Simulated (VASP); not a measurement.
# Ti (Im-3m) in VASP: notebook, part 2 of 2

VASP 6.6.1.

## (5) Single point, PBE (1 of 4 Ti sites taken by Si, cell and atoms relaxed)

INCAR

```
SYSTEM = Ti3Si
PREC = Accurate ; ENCUT = 520
EDIFF = 1E-6 ; ISMEAR = 0
SIGMA = 0.1 ; LREAL = .False.
LASPH = .True. ; NELM = 100
ALGO = Fast ; ISIF = 2
LWAVE = .False. ; LCHARG = .False.
GGA = PE ; NBANDS = 28
```

KPOINTS

```
regular mesh
0
Gamma
  12 12 12
  0 0 0
```

POSCAR

```
Ti3Si
1.0
    0.0000000000     -3.1411059125      3.1411059125
    3.1411059125     -3.1411059125      0.0000000000
    3.1411059125      0.0000000000      3.1411059125
Ti Si
3 1
Direct
    0.0000000000      0.0000000000      0.0000000000
    0.2500000000      0.2500000000      0.2500000000
    0.5000000000      0.5000000000      0.5000000000
    0.7500000000      0.7500000000      0.7500000000
```

Potentials or basis: VASP PAW PBE potentials, release 64 (Ti_sv, Si).

Run with:

```console
$ cat potpaw_PBE.64/Ti_sv/POTCAR potpaw_PBE.64/Si/POTCAR > POTCAR
$ mpirun -np 1 vasp_std > vasp.out
```

OUTCAR:

```text
SYSTEM = Ti3Si
   PREC = Accurate
   ENCUT = 520
   EDIFF = 1E-6
   ISMEAR = 0
   LREAL = .False.
   LASPH = .True.
   NELM = 100
   ISIF = 2
   GGA = PE

 ion  position               nearest neighbor table
   1  0.000  0.000  0.000-   4 2.72   4 2.72   4 2.72   2 2.72   2 2.72   2 2.72   4 2.72   2 2.72

   2  0.250  0.250  0.250-   1 2.72   1 2.72   1 2.72   3 2.72   3 2.72   3 2.72   3 2.72   1 2.72

   3  0.500  0.500  0.500-   2 2.72   2 2.72   2 2.72   4 2.72   4 2.72   4 2.72   4 2.72   2 2.72

   4  0.750  0.750  0.750-   3 2.72   3 2.72   3 2.72   1 2.72   1 2.72   1 2.72   3 2.72   1 2.72

  LATTYP: Found a face centered cubic cell.
 ALAT       =     6.2822118250

  Lattice vectors:

 A1 = (   0.0000000000,  -3.1411059125,   3.1411059125)
 A2 = (   3.1411059125,  -3.1411059125,   0.0000000000)
 A3 = (   3.1411059125,   0.0000000000,   3.1411059125)

Analysis of symmetry for initial positions (statically):
=====================================================================
 Subroutine PRICEL returns:
 Original cell was already a primitive cell.

 Routine SETGRP: Setting up the symmetry group for a
 face centered cubic supercell.

 Subroutine GETGRP returns: Found 48 space group operations
 (whereof 24 operations were pure point group operations)
 out of a pool of 48 trial point group operations.

The static configuration has the point symmetry T_d .
 The point group associated with its full space group is O_h .

Analysis of symmetry for dynamics (positions and initial velocities):
=====================================================================
 Subroutine PRICEL returns:
 Original cell was already a primitive cell.

 Routine SETGRP: Setting up the symmetry group for a
 face centered cubic supercell.

 Subroutine GETGRP returns: Found 48 space group operations
 (whereof 24 operations were pure point group operations)
 out of a pool of 48 trial point group operations.

The dynamic configuration has the point symmetry T_d .
 The point group associated with its full space group is O_h .

 Subroutine INISYM returns: Found 48 space group operations
 (whereof 24 operations are pure point group operations),
 and found     1 'primitive' translations

----------------------------------------------------------------------------------------

                                     Primitive cell

  volume of cell :      61.9837

  direct lattice vectors                    reciprocal lattice vectors
     0.000000000 -3.141105913  3.141105913    -0.159179606 -0.159179606  0.159179606
     3.141105913 -3.141105913  0.000000000     0.159179606 -0.159179606 -0.159179606
     3.141105913  0.000000000  3.141105913     0.159179606  0.159179606  0.159179606

  length of vectors
     4.442194582  4.442194582  4.442194582     0.275707164  0.275707164  0.275707164

  position of ions in fractional coordinates (direct lattice)
     0.000000000  0.000000000  0.000000000
     0.250000000  0.250000000  0.250000000
     0.500000000  0.500000000  0.500000000
     0.750000000  0.750000000  0.750000000

  ion indices of the primitive-cell ions
   primitive index   ion index
                 1           1
                 2           2
                 3           3
                 4           4

[... 31 lines left out ...]
  0.250000  0.000000  0.000000      8.000000
  0.333333  0.000000  0.000000      8.000000
  0.416667  0.000000  0.000000      8.000000
[... 16 lines left out ...]
  0.500000  0.166667  0.000000     24.000000
 -0.416667  0.166667  0.000000     24.000000
 [... further k-points ...]
   k-points           NKPTS =     72   k-points in BZ     NKDIM =     72   number of bands    NBANDS=     28
   number of dos      NEDOS =    301   number of ions     NIONS =      4
   total plane-waves  NPLWV =  46656
   dimension x,y,z NGX =    36 NGY =   36 NGZ =   36
   dimension x,y,z NGXF=    72 NGYF=   72 NGZF=   72
   ions per type =               3   1
   NGX,Y,Z   is equivalent  to a cutoff of  13.47, 13.47, 13.47 a.u.
   NGXF,Y,Z  is equivalent  to a cutoff of  26.95, 26.95, 26.95 a.u.
 SYSTEM =  Ti3Si
   PREC   = accura    normal or accurate (medium, high low for compatibility)
   ISTART =      0    job   : 0-new  1-cont  2-samecut
   ICHARG =      2    charge: 1-file 2-atom 10-const
   ISPIN  =      1    spin polarized calculation?
   LNONCOLLINEAR =      F non collinear calculations
   LSORBIT =      F    spin-orbit coupling
   LASPH  =      T    aspherical Exc in radial PAW
   ENCUT  =  520.0 eV  38.22 Ry    6.18 a.u.   8.26  8.26  8.26*2*pi/ulx,y,z
   NELM   =    100;   NELMIN=  2; NELMDL= -5     # of ELM steps
   EDIFF  = 0.1E-05   stopping-criterion for ELM
   LREAL  =      F    real-space projection
   EDIFFG = 0.1E-04   stopping-criterion for IOM
   NSW    =      0    number of steps for IOM
   IBRION =     -1    ionic relax: 0-MD 1-quasi-New 2-CG
   NFREE  =      0    steps in history (QN), initial steepest desc. (CG)
   ISIF   =      2    stress and relaxation
   ISYM   =      2    0-nonsym 1-usesym 2-fastsym
   POTIM  = 0.5000    time-step for ionic-motion
   TEBEG  =    0.0;   TEEND  =   0.0 temperature during run
   PSTRESS=    0.0 pullay stress
   NELECT =      40.0000    total number of electrons
   NUPDOWN=      -1.0000    fix difference up-down
   EMIN   =  10.00;   EMAX   =-10.00  energy-range for DOS
   EFERMI =   0.00;   METHOD = LEGACY
   ISMEAR =     0;   SIGMA  =   0.10  broadening in eV -4-tet -1-fermi 0-gaus
   EFERMI_NEDOS =   21; number of points for ismear=-14 and -15
   IALGO  =     68    algorithm
   IMIX   =      4    mixing-type and parameters
     AMIX     =   0.40;   BMIX     =  1.00
     AMIX_MAG =   1.60;   BMIX_MAG =  1.00
  volume/ion in A,a.u.               =      15.50       104.57
  Fermi-wavevector in a.u.,A,eV,Ry     =   1.414715  2.673423 27.230947  2.001418
  Thomas-Fermi vector in A             =   2.536228
   LORBIT       =      0    0 simple, 1 ext, 2 COOP (PROOUT), +10 PAW based schemes
   GGA     = PE    functional components
   LHFCALC =     F    Hartree Fock is set to
   AEXX    =    0.0000 exact exchange contribution
   IVDW    =     0    specifies the selected vdW correction
   LEPSILON=     F    determine dielectric tensor
   LRPA    =     F    only Hartree local field effects (RPA)
 non-spin polarized calculation
 RMM-DIIS sequential band-by-band and
 Gauss-broadening in eV      SIGMA  =   0.10
  energy-cutoff  :      520.00
  volume of cell :       61.98
 maximum number of plane-waves:      1700
 NGX is ok and might be reduce to    36
   NGX = 17   NGY = 17   NGZ = 17

 number of electron      39.9999990 magnetization

 Free energy of the ion-electron system (eV)
  ---------------------------------------------------
  ext. energy  EPLUGINS =         0.00000000
  ---------------------------------------------------
  free energy    TOTEN  =       -30.16130032 eV

  energy without entropy =      -30.12014563  energy(sigma->0) =      -30.14072298

 E-fermi :   9.3393     XC(G=0): -11.7544

 val. band max:        9.3365271039   @ k =   0.4167   0.3333   0.0833
 cond. band min:       9.3421949559   @ k =   0.3333   0.2500   0.0833
 fundamental gap:      0.0056678520
 Fermi energy:         9.3393252230

 k-point     1 :       0.0000    0.0000    0.0000
  band No.  band energies     occupation
      1     -47.1936      2.00000
      2     -47.1096      2.00000
      3     -46.7080      2.00000
      4     -23.5015      2.00000
      5     -23.5015      2.00000
      6     -23.5015      2.00000
[... 733 lines left out ...]
     27      12.3142      0.00000
     28      12.4350      0.00000

 [... further k-points ...]

------------------------ aborting loop because EDIFF is reached ----------------------------------------

  FORCE on cell =-STRESS in cart. coord.  units (eV):
  Direction    XX          YY          ZZ          XY          YZ          ZX
  --------------------------------------------------------------------------------------
  -------------------------------------------------------------------------------------
  Total       -0.0816573     -0.0816573     -0.0816573      0.0000000      0.0000000      0.0000000
  in kB       -2.1107073     -2.1107073     -2.1107073      0.0000000      0.0000000      0.0000000
  external PRESSURE =      -2.1107073 kB  Pullay stress =       0.0000000 kB

 VOLUME and BASIS-vectors are now :
 -----------------------------------------------------------------------------
  energy-cutoff  :      520.00
  volume of cell :       61.98
      direct lattice vectors                 reciprocal lattice vectors
     0.000000000 -3.141105913  3.141105913    -0.159179606 -0.159179606  0.159179606
     3.141105913 -3.141105913  0.000000000     0.159179606 -0.159179606 -0.159179606
     3.141105913  0.000000000  3.141105913     0.159179606  0.159179606  0.159179606

 POSITION                                       TOTAL-FORCE (eV/Angst)
 -----------------------------------------------------------------------------------
      0.00000      0.00000      0.00000         0.000000     -0.000000      0.000000
      1.57055     -1.57055      1.57055        -0.000000     -0.000000     -0.000000
      3.14111     -3.14111      3.14111        -0.000000      0.000000     -0.000000
      4.71166     -4.71166      4.71166        -0.000000     -0.000000     -0.000000
 -----------------------------------------------------------------------------------
    total drift:                                0.000000     -0.000000      0.000000

  FREE ENERGIE OF THE ION-ELECTRON SYSTEM (eV)
  ---------------------------------------------------
  free  energy   TOTEN  =       -30.1613003232 eV

  energy  without entropy=      -30.1201456302  energy(sigma->0) =      -30.14072298
```

OSZICAR:

```text
N       E                     dE             d eps       ncg     rms          rms(c)
DAV:   1     0.479283175221E+03    0.47928E+03   -0.20177E+04  4032   0.172E+03
DAV:   2     0.202985681408E+02   -0.45898E+03   -0.45080E+03  4048   0.509E+02
DAV:   3    -0.287329937958E+02   -0.49032E+02   -0.47919E+02  6964   0.147E+02
[... 23 lines left out ...]
RMM:  27    -0.301612956078E+02   -0.19979E-05   -0.28666E-05  5675   0.240E-02    0.162E-03
RMM:  28    -0.301612973631E+02   -0.17554E-05   -0.20724E-05  5147   0.195E-02    0.110E-03
RMM:  29    -0.301612985639E+02   -0.12008E-05   -0.14817E-05  4735   0.169E-02    0.824E-04
RMM:  30    -0.301612995901E+02   -0.10262E-05   -0.11949E-05  4468   0.149E-02    0.761E-04
RMM:  31    -0.301613003232E+02   -0.73303E-06   -0.87845E-06  4302   0.133E-02
   1 F= -.30161300E+02 E0= -.30140723E+02  d E =-.411547E-01
```

It took 3.5 min on 1 thread of AMD EPYC 9R45 (Zen 5), shared host; peak memory 0.24 GiB.

Results:

* Free energy: -30.1613 eV
* Pressure: -0.2 GPa
* Band gap on the k mesh: none (metal or under the smearing width)

## (6) Single point, PBE

INCAR

```
  ALGO = Normal
  EDIFF = 1E-6
  ENCUT = 520
  GGA = PE
  ISIF = 2
  ISMEAR = 0
  LASPH = T
  LCHARG = F
  LREAL = F
  LWAVE = F
  NBANDS = 12
  NELM = 100
  PREC = Accurate
  SIGMA = 0.1
```

KPOINTS

```
k-points
0
Gamma
  8 8 8
```

POSCAR

```
Ti
1.0
   -1.6410000000      1.6410000000      1.6410000000
    1.6410000000     -1.6410000000      1.6410000000
    1.6410000000      1.6410000000     -1.6410000000
Ti
1
Direct
    0.0000000000      0.0000000000      0.0000000000
```

Potentials or basis: VASP PAW PBE potentials, release 64 (Ti_sv).

Run with:

```console
$ cat potpaw_PBE.64/Ti_sv/POTCAR > POTCAR
$ mpirun -np 1 vasp_std > vasp.out
```

OUTCAR:

```text
EDIFF = 1E-6
   ENCUT = 520
   GGA = PE
   ISIF = 2
   ISMEAR = 0
   LASPH = T
   LREAL = F
   NELM = 100
   PREC = Accurate

 ion  position               nearest neighbor table
   1  0.000  0.000  0.000-

  LATTYP: Found a body centered cubic cell.
 ALAT       =     3.2820000000

  Lattice vectors:

 A1 = (  -1.6410000000,   1.6410000000,   1.6410000000)
 A2 = (   1.6410000000,  -1.6410000000,   1.6410000000)
 A3 = (   1.6410000000,   1.6410000000,  -1.6410000000)

Analysis of symmetry for initial positions (statically):
=====================================================================
 Subroutine PRICEL returns:
 Original cell was already a primitive cell.

 Routine SETGRP: Setting up the symmetry group for a
 body centered cubic supercell.

 Subroutine GETGRP returns: Found 48 space group operations
 (whereof 48 operations were pure point group operations)
 out of a pool of 48 trial point group operations.

The static configuration has the point symmetry O_h .

Analysis of symmetry for dynamics (positions and initial velocities):
=====================================================================
 Subroutine PRICEL returns:
[... 169 lines left out ...]
      4     -24.5284      2.00000
      5       1.9898      2.00000
      6       8.8836      0.00000
      7       8.8836      0.00000
      8       8.8836      0.00000
      9      10.6032      0.00000
     10      10.6032      0.00000
     11      25.1904      0.00000
     12      25.1904      0.00000
[... 331 lines left out ...]
 k-point    24 :      -0.3750    0.3750    0.2500
  band No.  band energies     occupation
      1     -48.5020      2.00000
      2     -24.9973      2.00000
      3     -24.8172      2.00000
      4     -24.7590      2.00000
      5       6.1678      2.00000
      6       7.1233      2.00000
      7       9.1925      0.00000
      8       9.6736      0.00000
      9      11.2384      0.00000
     10      12.2716      0.00000
     11      18.8832      0.00000
     12      20.7048      0.00000

 [... further k-points ...]

------------------------ aborting loop because EDIFF is reached ----------------------------------------

  FORCE on cell =-STRESS in cart. coord.  units (eV):
  Direction    XX          YY          ZZ          XY          YZ          ZX
  --------------------------------------------------------------------------------------
  -------------------------------------------------------------------------------------
  Total       -0.3193203     -0.3193203     -0.3193203      0.0000000     -0.0000000      0.0000000
  in kB      -28.9435241    -28.9435241    -28.9435241      0.0000000     -0.0000000      0.0000000
  external PRESSURE =     -28.9435241 kB  Pullay stress =       0.0000000 kB

 VOLUME and BASIS-vectors are now :
 -----------------------------------------------------------------------------
  energy-cutoff  :      520.00
  volume of cell :       17.68
      direct lattice vectors                 reciprocal lattice vectors
    -1.641000000  1.641000000  1.641000000     0.000000000  0.304692261  0.304692261
     1.641000000 -1.641000000  1.641000000     0.304692261  0.000000000  0.304692261
     1.641000000  1.641000000 -1.641000000     0.304692261  0.304692261  0.000000000

 POSITION                                       TOTAL-FORCE (eV/Angst)
 -----------------------------------------------------------------------------------
      0.00000      0.00000      0.00000        -0.000000      0.000000      0.000000
 -----------------------------------------------------------------------------------
    total drift:                               -0.000000      0.000000      0.000000

  FREE ENERGIE OF THE ION-ELECTRON SYSTEM (eV)
  ---------------------------------------------------
  free  energy   TOTEN  =        -7.7286662571 eV

  energy  without entropy=       -7.7167785850  energy(sigma->0) =       -7.72272242
```

Wall time 7.9 s (1 thread of AMD EPYC 7R43 (Zen 3), shared host); peak memory 0.1 GiB.

What came out:

```
Free energy            : -7.7287 eV
Pressure               : -2.9 GPa
Band gap on the k mesh : none (metal or under the smearing width)
```

## (7) Overview

```csv
task,potentials or basis,cell,k mesh,cutoff (eV),gap on the mesh (eV),pressure (GPa),relaxed volume (Å³/atom)
relaxation of cell and atoms,"VASP PAW PBE potentials, release 64 (Ti_sv)",relaxed,18 × 18 × 18,600,none,0.0,17.21
single point,"VASP PAW PBE potentials, release 64 (Si)","4 of 4 Ti sites taken by Si, cell and atoms relaxed",12 × 12 × 12,520,none,0.0,-
relaxation of cell and atoms,"VASP PAW PBE potentials, release 64 (Si)","relaxed from: 4 of 4 Ti sites taken by Si, cell and atoms relaxed",12 × 12 × 12,600,-,-0.1,14.67
single point,"VASP PAW PBE potentials, release 64 (Ti_sv, Si)","1 of 4 Ti sites taken by Si, cell and atoms relaxed",12 × 12 × 12,520,none,-0.2,-
single point,"VASP PAW PBE potentials, release 64 (Ti_sv)",as given,8 × 8 × 8,520,none,-2.9,-
```

Alike in all rows: level PBE; no spin polarisation; smearing gaussian 0.1 eV.

Caveats: the bands computed are all filled at some k points, so no gap is given (some runs).

Total energies depend on the potentials used, so only differences within one code and one set of settings carry meaning.

The «fundamental gap» in VASP's log is the distance between the sampled levels on either side of the Fermi energy, which even a metal has on a finite mesh.

Refining the calculation:

There is a warning in the output of one of the VASP runs behind these results (Si, PBE, 12×12×12 mesh; its input isn't in this part, but step 7 uses its results):

```
Your highest band is occupied at some k-points! Unless you are
performing a calculation for an insulator or semiconductor, without
unoccupied bands, you have included TOO FEW BANDS!! Please increase
the parameter NBANDS in file INCAR to ensure that the highest band
is unoccupied at all k-points. It is always recommended to include
a few unoccupied bands to accelerate the convergence of
molecular-dynamics runs (even for insulators or semiconductors),
since the presence of unoccupied bands improves wavefunction
prediction and helps to suppress 'band-crossings'.
```

With 12 bands the highest one wasn't always empty. A run without an empty band can't tell whether further states should be occupied, and if they should, its results are off.

So the calculation was run again with this line in the INCAR, and nothing else changed:

```
NBANDS = 18
```

The warning no longer appears.

|  | first run | second run |
| --- | --- | --- |
| relaxed volume per atom (Å³) | 14.67 | 14.67 |

Here the values hardly move, which could only be known by checking.

Both runs used VASP 6.6.1, the later one in a build with local bug fixes. The second took 58 s on one core of an Intel Xeon 6975P-C, on a shared host.
